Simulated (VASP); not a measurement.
# GW on PbS, part 3 of 4

Wanted: how far GW moves the Kohn-Sham levels of PbS. The cell has space group Cmcm, a computed entry that need not be the common form of this compound. The start is a computed cell from the Materials Project.

VASP 6.6.1, plane waves and PAW; the level of theory is named at each step.

So far. Step 3 (Ground state): The cell has a gap of 1.02 eV on mesh and path and a pressure of -4.1 GPa, which holds the misfit of the given cell and coordinates with this functional, and any error of cutoff, mesh and data sets. Spin-orbit coupling is left out, which can shift or reorder these edges. Step 4 (Empty bands, pseudo set GW light): WAVECAR now holds 592 bands for 44 electrons. Its independent-particle dielectric tensor has xx, yy, zz = 14.7, 12.0, 16.0 on this mesh.

### Step 5. G0W0, pseudo set GW light

This step: G0W0 on LDA; plane waves and PAW (Pb_d_GW, S_GW) (VASP 6.6.1).

One pass of GW corrects the levels to first order, with G and W from the starting orbitals.

Contents of INCAR:

```
SYSTEM = PbS
PREC = Accurate
ENCUT = 300
ISMEAR = 0
SIGMA = 0.01
LREAL = .FALSE.
GGA = CA
NBANDS = 592
ALGO = EVGW0
NELMGW = 1
ENCUTGW = 180
NOMEGA = 48
PRECFOCK = Fast
NBANDSGW = 32
LWAVE = .FALSE.
LCHARG = .FALSE.
```

Contents of POSCAR:

```
PbS
1.0
    2.0799526950     -5.9912968650      0.0000000000
    2.0799526950      5.9912968650      0.0000000000
    0.0000000000      0.0000000000      4.2793209400
Pb S
2 2
Direct
    0.1315939887      0.8684060113      0.2500000000
    0.8684060113      0.1315939887      0.7500000000
    0.3546859704      0.6453140296      0.2500000000
    0.6453140296      0.3546859704      0.7500000000
```

Contents of KPOINTS:

```
Automatic mesh
0
Gamma
4 4 4
0 0 0
```

Potentials, in the order of the species: Pb_d_GW and S_GW (LDA family, release 64).

The run is started by

```sh
$ mpirun -np 8 vasp_std
```

The log of the run:

```text
[banner, memory and clock lines left out]
running    8 mpi-ranks, on    1 nodes
 distrk:  each k-point on    8 cores,    1 groups
 distr:  one band on    1 cores,    8 groups

 POSCAR found type information on POSCAR PbS
 POSCAR found :  2 types and       4 ions
 [... a notice as in an earlier step ...]

|                                                                             |
|           W    W    AA    RRRRR   N    N  II  N    N   GGGG   !!!           |
|           W    W   A  A   R    R  NN   N  II  NN   N  G    G  !!!           |
|           W    W  A    A  R    R  N N  N  II  N N  N  G       !!!           |
|           W WW W  AAAAAA  RRRRR   N  N N  II  N  N N  G  GGG   !            |
|           WW  WW  A    A  R   R   N   NN  II  N   NN  G    G                |
|           W    W  A    A  R    R  N    N  II  N    N   GGGG   !!!           |
|                                                                             |
|     The default for ENCUTGWSOFT is different in this version of VASP.       |
|     please manually set ENCUTGWSOFT =180 in the INCAR file.                 |
|                                                                             |

 LDA part: xc-table for (Slater(with rela. corr.)+CA(PZ))
 , standard interpolation
 found WAVECAR, reading the header
 POSCAR, INCAR and KPOINTS ok, starting setup
 FFT: planning ... GRIDC
 FFT: planning ... GRID_SOFT
 FFT: planning ... GRID
 reading WAVECAR
 the WAVECAR file was read successfully
 initial charge from wavefunction
 available memory per node:     70.93 GB, setting MAXMEM to     72635

 The Fermi energy was updated, please check that it is located mid-gap
 values below the HOMO (VB) or above the LUMO (CB) will cause erroneous energies
 E-fermi :   3.1799

 calculate exact exchange contribution
 the WAVEDER file was read successfully
|                                                                             |
|           W    W    AA    RRRRR   N    N  II  N    N   GGGG   !!!           |
|           W    W   A  A   R    R  NN   N  II  NN   N  G    G  !!!           |
|           W    W  A    A  R    R  N N  N  II  N N  N  G       !!!           |
|           W WW W  AAAAAA  RRRRR   N  N N  II  N  N N  G  GGG   !            |
|           WW  WW  A    A  R   R   N   NN  II  N   NN  G    G                |
|           W    W  A    A  R    R  N    N  II  N    N   GGGG   !!!           |
|                                                                             |
|     Automatic setting of frequency mesh for GW failed. Frequency mesh       |
|     properly not suitable for determining QP energies. Consider             |
|     increasing number of kpoints.                                           |
|                                                                             |

energies w=
    0.000    0.000    1.999    0.000    3.990    0.000    5.967    0.000
    7.921    0.000    9.850    0.000   11.747    0.000   13.613    0.000
   15.444    0.000   17.242    0.000   19.009    0.000   20.747    0.000
   22.460    0.000   24.151    0.000   25.826    0.000   27.489    0.000
   29.147    0.000   30.806    0.000   32.472    0.000   34.152    0.000
   35.855    0.000   37.588    0.000   39.360    0.000   41.183    0.000
   43.067    0.000   45.025    0.000   47.071    0.000   49.225    0.000
   51.503    0.000   53.931    0.000   56.536    0.000   59.354    0.000
   62.423    0.000   65.796    0.000   69.537    0.000   73.727    0.000
   78.471    0.000   83.906    0.000   90.215    0.000   97.651    0.000
  106.563    0.000  117.462    0.000  131.110    0.000  148.708    0.000
  172.252    0.000  205.331    0.000  255.109    0.000  338.245    0.000
 responsefunction array rank=     608
 LDA part: xc-table for (Slater(with rela. corr.)+CA(PZ))
 , standard interpolation

 min. memory requirement per mpi rank    644.3 MB, per node   5154.2 MB

 allocating   6 responsefunctions rank=   608
 shmem allocating  48 responsefunctions rank=   608
 response function shared by NCSHMEM nodes    1
 Doing            6  frequencies on each core in blocks of           48
NQ=   1    0.0000    0.0000    0.0000,
|.........|.........|.........|.........|.........|.........|.........|.........
 performed       2400000 updates of chi_q(r,r)
[... 17 lines left out ...]
NQ=   6   -0.2500    0.2500    0.0000,
|.........|.........|.........|.........|.........|.........|.........|.........
 performed      18494000 updates of chi_q(r,r)
 total number of BLAS operations      50943.89 Gflops
NQ=   7    0.5000    0.5000    0.0000,
|.........|.........|.........|.........|.........|.........|.........|.........
 performed      20894000 updates of chi_q(r,r)
 total number of BLAS operations      57720.51 Gflops
NQ=   8    0.0000    0.0000    0.2500,
|.........|.........|.........|.........|.........|.........|.........|.........
 performed      23938000 updates of chi_q(r,r)
 total number of BLAS operations      65774.18 Gflops
NQ=   9    0.2500   -0.0000    0.2500,
|.........|.........|.........|.........|.........|.........|.........|.........
 performed      27967000 updates of chi_q(r,r)
 total number of BLAS operations      76619.59 Gflops
NQ=  10    0.5000   -0.0000    0.2500,
|.........|.........|.........|.........|.........|.........|.........|.........
 performed      31618000 updates of chi_q(r,r)
 total number of BLAS operations      86513.23 Gflops
NQ=  11    0.2500    0.2500    0.2500,
|.........|.........|.........|.........|.........|.........|.........|.........
 performed      35344000 updates of chi_q(r,r)
 total number of BLAS operations      96577.54 Gflops
NQ=  12    0.5000    0.2500    0.2500,
|.........|.........|.........|.........|.........|.........|.........|.........
 performed      39373000 updates of chi_q(r,r)
 total number of BLAS operations     107686.31 Gflops
NQ=  13   -0.2500    0.2500    0.2500,
|.........|.........|.........|.........|.........|.........|.........|.........
 performed      42645000 updates of chi_q(r,r)
 total number of BLAS operations     116706.28 Gflops
NQ=  14    0.5000    0.5000    0.2500,
|.........|.........|.........|.........|.........|.........|.........|.........
 performed      45689000 updates of chi_q(r,r)
 total number of BLAS operations     125128.23 Gflops
NQ=  15    0.0000    0.0000    0.5000,
|.........|.........|.........|.........|.........|.........|.........|.........
 performed      48089000 updates of chi_q(r,r)
 total number of BLAS operations     131544.69 Gflops
NQ=  16    0.2500   -0.0000    0.5000,
|.........|.........|.........|.........|.........|.........|.........|.........
 performed      51740000 updates of chi_q(r,r)
 total number of BLAS operations     141574.80 Gflops
NQ=  17    0.5000   -0.0000    0.5000,
|.........|.........|.........|.........|.........|.........|.........|.........
 performed      54519000 updates of chi_q(r,r)
 total number of BLAS operations     149055.39 Gflops
NQ=  18    0.2500    0.2500    0.5000,
|.........|.........|.........|.........|.........|.........|.........|.........
 performed      57488000 updates of chi_q(r,r)
 total number of BLAS operations     157101.00 Gflops
NQ=  19    0.5000    0.2500    0.5000,
|.........|.........|.........|.........|.........|.........|.........|.........
 performed      61139000 updates of chi_q(r,r)
 total number of BLAS operations     167268.51 Gflops
NQ=  20   -0.2500    0.2500    0.5000,
|.........|.........|.........|.........|.........|.........|.........|.........
 performed      64183000 updates of chi_q(r,r)
 total number of BLAS operations     175747.84 Gflops
NQ=  21    0.5000    0.5000    0.5000,
|.........|.........|.........|.........|.........|.........|.........|.........
 performed      66583000 updates of chi_q(r,r)
 total number of BLAS operations     182478.91 Gflops
 resolving degeneracies of screened two electron integrals

 calculate QP shifts <psi_nk| G(iteration)W_0 |psi_nk>: iteration 1
 entering main loop
```

The job ended after 33 min (8 MPI ranks of Intel Xeon Platinum 8259CL at 2.50GHz (Skylake/Cascade Lake), shared host; peak memory 5.4 GiB).

From OUTCAR (step 5):

```text
   k-points           NKPTS =     21   k-points in BZ     NKDIM =     64   number of bands    NBANDS=    592

   NELECT =      44.0000    total number of electrons

 E-fermi :   3.1799

 QP shifts <psi_nk| G(iteration)W_0 |psi_nk>: iteration 1
 for sc-GW calculations column KS-energies equals QP-energies in previous step
 and V_xc(KS)=  KS-energies - (<T + V_ion + V_H > + <T+V_H+V_ion>^1  + <V_x>^1)
 k-point   1 :       0.0000    0.0000    0.0000
  band No.  KS-energies  QP-energies   sigma(KS)   V_xc(KS)     V^pw_x(r,r')   Z            occupation Imag(sigma)
    ...
     19       0.2905      -0.8034     -13.3638     -11.9945     -15.2080       0.7990       2.0000       0.7834
     20       1.0496       0.0658     -13.4899     -12.2534     -15.1205       0.7957       2.0000       0.7013
     21       1.2241       0.2756     -13.7607     -12.5650     -15.3434       0.7933       2.0000       0.6832
     22       2.2183       1.2434     -13.9838     -12.7561     -15.1340       0.7942       2.0000       0.5542
     23       7.3031       7.6278      -8.2377      -8.6255      -4.5374       0.8374       0.0000      -0.6256
     24       7.3082       7.7710     -10.3679     -10.9301      -6.5791       0.8232       0.0000      -0.7031
     25       7.4643       7.9195     -10.1963     -10.7453      -6.2563       0.8293       0.0000      -0.7503
     26       8.2044       8.7123     -10.5674     -11.1813      -6.4321       0.8273       0.0000      -0.8437
    ...

 k-point   2 :       0.2500   -0.0000    0.0000
  band No.  KS-energies  QP-energies   sigma(KS)   V_xc(KS)     V^pw_x(r,r')   Z            occupation Imag(sigma)
    ...
     19       0.7870      -0.2908     -13.2500     -11.9057     -14.6427       0.8018       2.0000       0.6500
     20       1.5120       0.5529     -13.9168     -12.7058     -15.3821       0.7919       2.0000       0.6333
     21       1.8456       0.8634     -13.5613     -12.3333     -14.5471       0.7998       2.0000       0.5289
     22       2.2117       1.2591     -14.0224     -12.8238     -15.0252       0.7947       2.0000       0.5230
     23       4.9734       5.2428      -9.8954     -10.2213      -6.7524       0.8264       0.0000      -0.4928
     24       6.2520       6.5441     -10.1612     -10.5132      -6.6559       0.8297       0.0000      -0.6012
     25       6.3551       6.7077     -10.2637     -10.6907      -6.7265       0.8258       0.0000      -0.6017
     26       6.9421       7.3503     -10.6868     -11.1812      -6.8753       0.8256       0.0000      -0.6858
    ...

[... 8 parts as in an earlier step ...]

[... 7 further parts left out ...]
```

Numbers from this step:

```yaml
quasiparticle_gap_on_the_mesh: 2.307 eV
smallest_direct_quasiparticle_gap_on_the_mesh: 2.603 eV
gap_of_the_starting_orbitals_on_the_mesh: 1.192 eV
```

GW takes the gap from 1.192 to 2.307 eV. The mesh misses a band edge: at the starting level the path gave a gap 0.18 eV smaller. Spin-orbit coupling is left out. The value holds for 592 bands, ENCUTGW = 180 eV and this mesh, and isn't shown to be converged in them. VASP warns that the automatic setting of its frequency mesh failed and advises more k points, so the value is in doubt.

### Step 6. Another starting point

This step: LDA; plane waves and PAW (Pb_sv_GW, S_GW) (VASP 6.6.1).

To see what the semicore shells do, the chain is made again with data sets that hold them. A small SIGMA keeps every occupation at zero or full.

Contents of INCAR:

```
SYSTEM = PbS
PREC = Accurate
ENCUT = 340
EDIFF = 1E-08
NELM = 100
ISMEAR = 0
SIGMA = 0.01
LREAL = .FALSE.
ALGO = Normal
GGA = CA
NBANDS = 34
LORBIT = 11
LWAVE = .TRUE.
LCHARG = .FALSE.
KPAR = 8
```

POSCAR is that of step 5.

KPOINTS is that of step 5.

Potentials, in the order of the species: Pb_sv_GW and S_GW (LDA family, release 64).

The run is started by

```sh
$ mpirun -np 8 vasp_std
```

The log of the run:

```text
[... set-up lines as in an earlier step ...]
 entering main loop
       N       E                     dE             d eps       ncg     rms          rms(c)
DAV:   1     0.744251387812E+03    0.74425E+03   -0.33568E+04  1830   0.131E+03
DAV:   2     0.583521987844E+02   -0.68590E+03   -0.66116E+03  1464   0.646E+02
DAV:   3    -0.183193112766E+02   -0.76672E+02   -0.74486E+02  2432   0.201E+02
DAV:   4    -0.206622019635E+02   -0.23429E+01   -0.23355E+01  2008   0.328E+01
DAV:   5    -0.207909098709E+02   -0.12871E+00   -0.12866E+00  2524   0.595E+00    0.610E+00
DAV:   6    -0.198525522088E+02    0.93836E+00   -0.26903E+00  2196   0.834E+00    0.338E+00
DAV:   7    -0.198383764358E+02    0.14176E-01   -0.33130E-01  1812   0.318E+00    0.217E+00
DAV:   8    -0.198317464215E+02    0.66300E-02   -0.59439E-02  1978   0.254E+00    0.374E-01
DAV:   9    -0.198289962752E+02    0.27501E-02   -0.13382E-02  2178   0.106E+00    0.796E-02
DAV:  10    -0.198290577214E+02   -0.61446E-04   -0.90437E-04  2144   0.247E-01    0.418E-02
DAV:  11    -0.198290564308E+02    0.12906E-05   -0.10022E-04  2218   0.821E-02    0.906E-03
DAV:  12    -0.198290565240E+02   -0.93218E-07   -0.76131E-06  2088   0.194E-02    0.329E-03
DAV:  13    -0.198290564360E+02    0.88048E-07   -0.14756E-06  2126   0.764E-03    0.102E-03
DAV:  14    -0.198290564458E+02   -0.98080E-08   -0.18260E-07  1692   0.300E-03    0.423E-04
DAV:  15    -0.198290564429E+02    0.28303E-08   -0.17245E-08  1018   0.145E-03
   1 F= -.19829056E+02 E0= -.19829056E+02  d E =-.185443E-11
 writing wavefunctions
```

The job ended after 11 s (8 MPI ranks; peak memory 1.7 GiB).

From OUTCAR (step 6):

```text
   k-points           NKPTS =     21   k-points in BZ     NKDIM =     21   number of bands    NBANDS=     34

   ENCUT  =  340.0 eV  24.99 Ry    5.00 a.u.   9.54  9.54  6.43*2*pi/ulx,y,z

   NELECT =      56.0000    total number of electrons

 E-fermi :   3.9039

 k-point     1 :       0.0000    0.0000    0.0000
  band No.  band energies     occupation
    ...
     24       1.0097      2.00000
     25       1.5702      2.00000
     26       2.3290      2.00000
     27       2.5037      2.00000
     28       3.4967      2.00000
     29       8.5758      0.00000
     30       8.5853      0.00000
     31       8.7444      0.00000
     32       9.4851      0.00000
     33       9.6453      0.00000
    ...

  Total       -2.8406469     -2.3369167     -3.0348456      0.0000000      0.0000000      0.0000000
  in kB      -42.6725579    -35.1054592    -45.5898357      0.0000000      0.0000000      0.0000000
  external PRESSURE =     -41.1226176 kB  Pullay stress =       0.0000000 kB

 POSITION                                       TOTAL-FORCE (eV/Angst)
 -----------------------------------------------------------------------------------
      2.07995      4.41446      1.06983         0.000000     -0.018987      0.000000
      2.07995     -4.41446      3.20949         0.000000      0.018987     -0.000000
      2.07995      1.74124      1.06983         0.000000      0.038294      0.000000
      2.07995     -1.74124      3.20949         0.000000     -0.038294      0.000000
 -----------------------------------------------------------------------------------
    total drift:                                0.000000     -0.000000     -0.000000

  FREE ENERGIE OF THE ION-ELECTRON SYSTEM (eV)
  ---------------------------------------------------
  free  energy   TOTEN  =       -19.8290564429 eV

  energy  without entropy=      -19.8290564429  energy(sigma->0) =      -19.82905644

[... 5 parts as in an earlier step ...]

[... 10 further parts left out ...]
```

This step gave:

- free energy (TOTEN): -19.83 eV
- Fermi energy: 3.904 eV
- pressure: -4.112 GPa
- gap on the k-mesh: 1.195 eV
- least direct gap on the k-mesh: 1.542 eV

The run ends at a pressure of -4.11 GPa, with forces up to 0.038 eV/Å.

### Step 7. Empty bands, pseudo set GW sv

The empty bands are made again, for the run that follows.

Contents of INCAR:

```
SYSTEM = PbS
PREC = Accurate
ENCUT = 340
ISMEAR = 0
SIGMA = 0.01
LREAL = .FALSE.
GGA = CA
NBANDS = 592
ALGO = Exact
NELM = 1
LWAVE = .TRUE.
LCHARG = .FALSE.
LOPTICS = .TRUE.
NEDOS = 1000
CSHIFT = 0.1
```

POSCAR is that of step 6.

KPOINTS is that of step 6.

The run is started by

```sh
$ mpirun -np 8 vasp_std
```

The log of the run:

```text
[banner, memory and clock lines left out]
running    8 mpi-ranks, on    1 nodes
[...]
[... a notice as in an earlier step ...]

 LDA part: xc-table for (Slater(with rela. corr.)+CA(PZ))
 , standard interpolation
 found WAVECAR, reading the header
  number of bands has changed, file:    34 present:   592
  trying to continue reading WAVECAR, but it might fail
 POSCAR, INCAR and KPOINTS ok, starting setup
[...]
reading WAVECAR
 random initialization beyond band           34
 the WAVECAR file was read successfully
 initial charge from wavefunction
 entering main loop
       N       E                     dE             d eps       ncg     rms          rms(c)
DIA:   1    -0.198290564442E+02   -0.19829E+02    0.00000E+00     0   0.000E+00
   1 F= -.19829056E+02 E0= -.19829056E+02  d E =0.000000E+00
 writing wavefunctions
 optical routines
 imaginary and real dielectric function
 recalculating local potential from charge density
 direction            1
 direction            2
 direction            3
```

Wall time 35 s (8 MPI ranks); peak memory 2.7 GiB.

From OUTCAR (step 7):

```text
  Total       -2.8401069     -2.3363917     -3.0342909      0.0000000      0.0000000      0.0000000
  in kB      -42.6644469    -35.0975722    -45.5815036      0.0000000      0.0000000      0.0000000
  external PRESSURE =     -41.1145076 kB  Pullay stress =       0.0000000 kB

 POSITION                                       TOTAL-FORCE (eV/Angst)
 -----------------------------------------------------------------------------------
      2.07995      4.41446      1.06983         0.000000     -0.019157     -0.000000
      2.07995     -4.41446      3.20949         0.000000      0.019157      0.000000
      2.07995      1.74124      1.06983         0.000000      0.038260     -0.000000
      2.07995     -1.74124      3.20949         0.000000     -0.038260     -0.000000
 -----------------------------------------------------------------------------------
    total drift:                                0.000000     -0.000000     -0.000000

  FREE ENERGIE OF THE ION-ELECTRON SYSTEM (eV)
  ---------------------------------------------------
  free  energy   TOTEN  =       -19.8290564442 eV

  energy  without entropy=      -19.8290564442  energy(sigma->0) =      -19.82905644

[... 2 parts as in an earlier step ...]

[... 1 further part left out ...]
[key lines of the parts left out:]
E-fermi :   4.1117
```

### Correction: the frequency grid was too coarse

The log of the run of step 5 flags a fault:

```text
|     Automatic setting of frequency mesh for GW failed. Frequency mesh       |
|     properly not suitable for determining QP energies. Consider             |
|     increasing number of kpoints.                                           |
```

NOMEGA = 48 has to cover frequencies up to 338 eV, and near 10 eV its points are 1.90 eV apart. Its first step, 2.00 eV, is too large beside a starting gap of 1.19 eV. The warning suggests more k points, but the grid itself can be refined on the same mesh. A coarse grid also brings a wide broadening, because the default CSHIFT goes as OMEGAMAX/NOMEGA, and that shifts the quasiparticle levels.

The cure is more frequencies, with the end of the grid's dense part (OMEGAMAX) set by hand. CSHIFT is fixed as well, or the broadening would change with every grid. After a fresh ground state and empty bands, the GW step runs with these changes:

```diff
-NOMEGA = 48
+NOMEGA = 384
+MAXMEM = 1400
+OMEGAMAX = 30
+CSHIFT = 0.2
```

MAXMEM only caps each rank's memory. All runs of the test:

| run | NOMEGA | OMEGAMAX (eV) | CSHIFT (eV) | spacing near 10 eV (eV) | grid warning | gap (eV) | wall time |
| --- | --- | --- | --- | --- | --- | --- | --- |
| first run | 48 | default | default | 1.90 | yes | 2.307 | 33 min |
| the same again | 48 | default | default | 1.90 | yes | 2.307 | 18 min |
| test | 192 | 30 | 0.4 | 0.31 | no | 1.672 | 22 min |
| test | 192 | 30 | 0.2 | 0.31 | no | 1.656 | 23 min |
| rerun | 384 | 30 | 0.2 | 0.15 | no | 1.655 | 27 min |

Doubling the grid from 192 to 384 points moves the gap by 1 meV, and the warning is gone. Halving the broadening from 0.4 to 0.2 eV moves it by 16 meV. The rerun is thus converged in the frequency integration to about 0.02 eV. The first run was on 8 MPI ranks of Intel Xeon Platinum 8259CL at 2.50GHz (Skylake/Cascade Lake), shared host. The new runs used another build of VASP 6.6.1, on 16 MPI ranks of AMD EPYC (Zen 3) in a virtual machine, shared host.

The quasiparticle gap on this mesh is 1.65 eV, not 2.31 eV: the first grid put it 0.65 eV (39 %) too high. The GW correction to the starting gap is +0.46 eV in place of +1.11 eV. The smallest direct gap goes from 2.60 to 1.89 eV. Anything else that rests on VASP's first quasiparticle levels still carries the first grid's error. Convergence in the bands, the response cutoff and the k mesh is a separate matter, which this test doesn't settle.

[end of part 3 of 4]

[Lines on the potential files, build, host, timing and source positions are cut from VASP's logs without a mark.]

[Logs are printed without paths, hosts, clocks, repeated set-up lines and the standing remarks that a program may print on its own settings, such as how far it seeks lower states.]

[Hosts, paths, dates, database ids (printed as entryN), source tags and the programs' standing remarks are cut or masked in the printed files.]

[Pressures printed for these runs are not shown converged in the cutoff: they can be off by several GPa and have the wrong sign.]

[In band tables of VASP the shares of atoms and orbitals are scaled to a sum of 1 inside the atoms' spheres.]
